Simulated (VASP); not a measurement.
Runs of VASP 6.6.1 on MgBe2S3. The structure is that of space group P4/mmm (No. 123), or close to it. The cells are those of the table. 

| task | potentials or basis | cell | k mesh | cutoff (eV) | second run | gap on the mesh (eV) | pressure (GPa) | largest force (eV/Å) |
| --- | --- | --- | --- | --- | --- | --- | --- | --- |
| single point | VASP PAW PBE potentials, release 64 (Mg, Be, S) | a = 3.852, b = 3.852, c = 8.482 Å, 6 atoms | 10 × 10 × 6 | 520 | - | none | -0.1 | 0.09 |
| single point | VASP PAW PBE potentials, release 64 (Mg_sv, Be, S) | a = 3.864, b = 3.864, c = 8.381 Å, 6 atoms | 4 × 4 × 4 | 600 | valence_matched | none | -0.1 | 0.08 |
| relaxation of cell and atoms | VASP PAW PBE potentials, release 64 (Mg, Be, S) | relaxed from a = 4.017, b = 4.017, c = 6.096 Å, 6 atoms | 4 × 4 × 4 | 600 | - | none | 0.1 | - |
| single point | VASP PAW PBE potentials, release 64 (Mg, Be, S) | a = 4.017, b = 4.017, c = 6.096 Å, 6 atoms | 4 × 4 × 4 | 520 | - | none | (a) | 18.28 |
| single point | VASP PAW PBE potentials, release 64 (Mg, Be, S) | a = 3.864, b = 3.864, c = 8.381 Å, 6 atoms | 4 × 4 × 4 | 520 | - | none | -0.1 | 0.08 |

Alike in all rows: level PBE; no spin polarisation; smearing gaussian 0.1 eV.

Question: Estimate the missing entries.

Answer: (a) 32.6.

Caveats: some runs use coarse meshes; the cutoff is under 1.25 times the usual one of these potentials, so pressure, stress and relaxed cells hold a basis-set (Pulay) error (some runs); forces of over 1 eV/Å act on the atoms, so gaps and moduli don't describe the material at rest (some runs).

A gap of «none» marks levels without a gap at the run's occupations.

The runs don't all hold the same shells in valence.

Checking the settings:

A setting needs another look in one of the VASP runs behind these results (MgBe2S3, PBE, 4×4×4 mesh, Mg_sv). ENCUT = 600 eV leaves little margin over the default cutoff (ENMAX) of the Mg_sv potential. An incomplete basis shows most in the stress, where it acts as a false pressure (Pulay stress), and so also in a relaxed cell. The usual choice for stresses is about 1.3 times the largest ENMAX.

So the calculation was run again with this line in the INCAR, and nothing else changed:

```
ENCUT = 650
```

|  | first run | second run |
| --- | --- | --- |
| pressure (GPa) | -0.06 | -0.11 |

Here the changes are small in absolute terms, which could only be known by checking.

Both runs used VASP 6.6.1, the later one in a build with local bug fixes that don't change this comparison. The second took 46 s on one core of an Intel Xeon 6975P-C, on a shared host.

The runs were launched with `mpirun -np 1 vasp_std > vasp.out`.
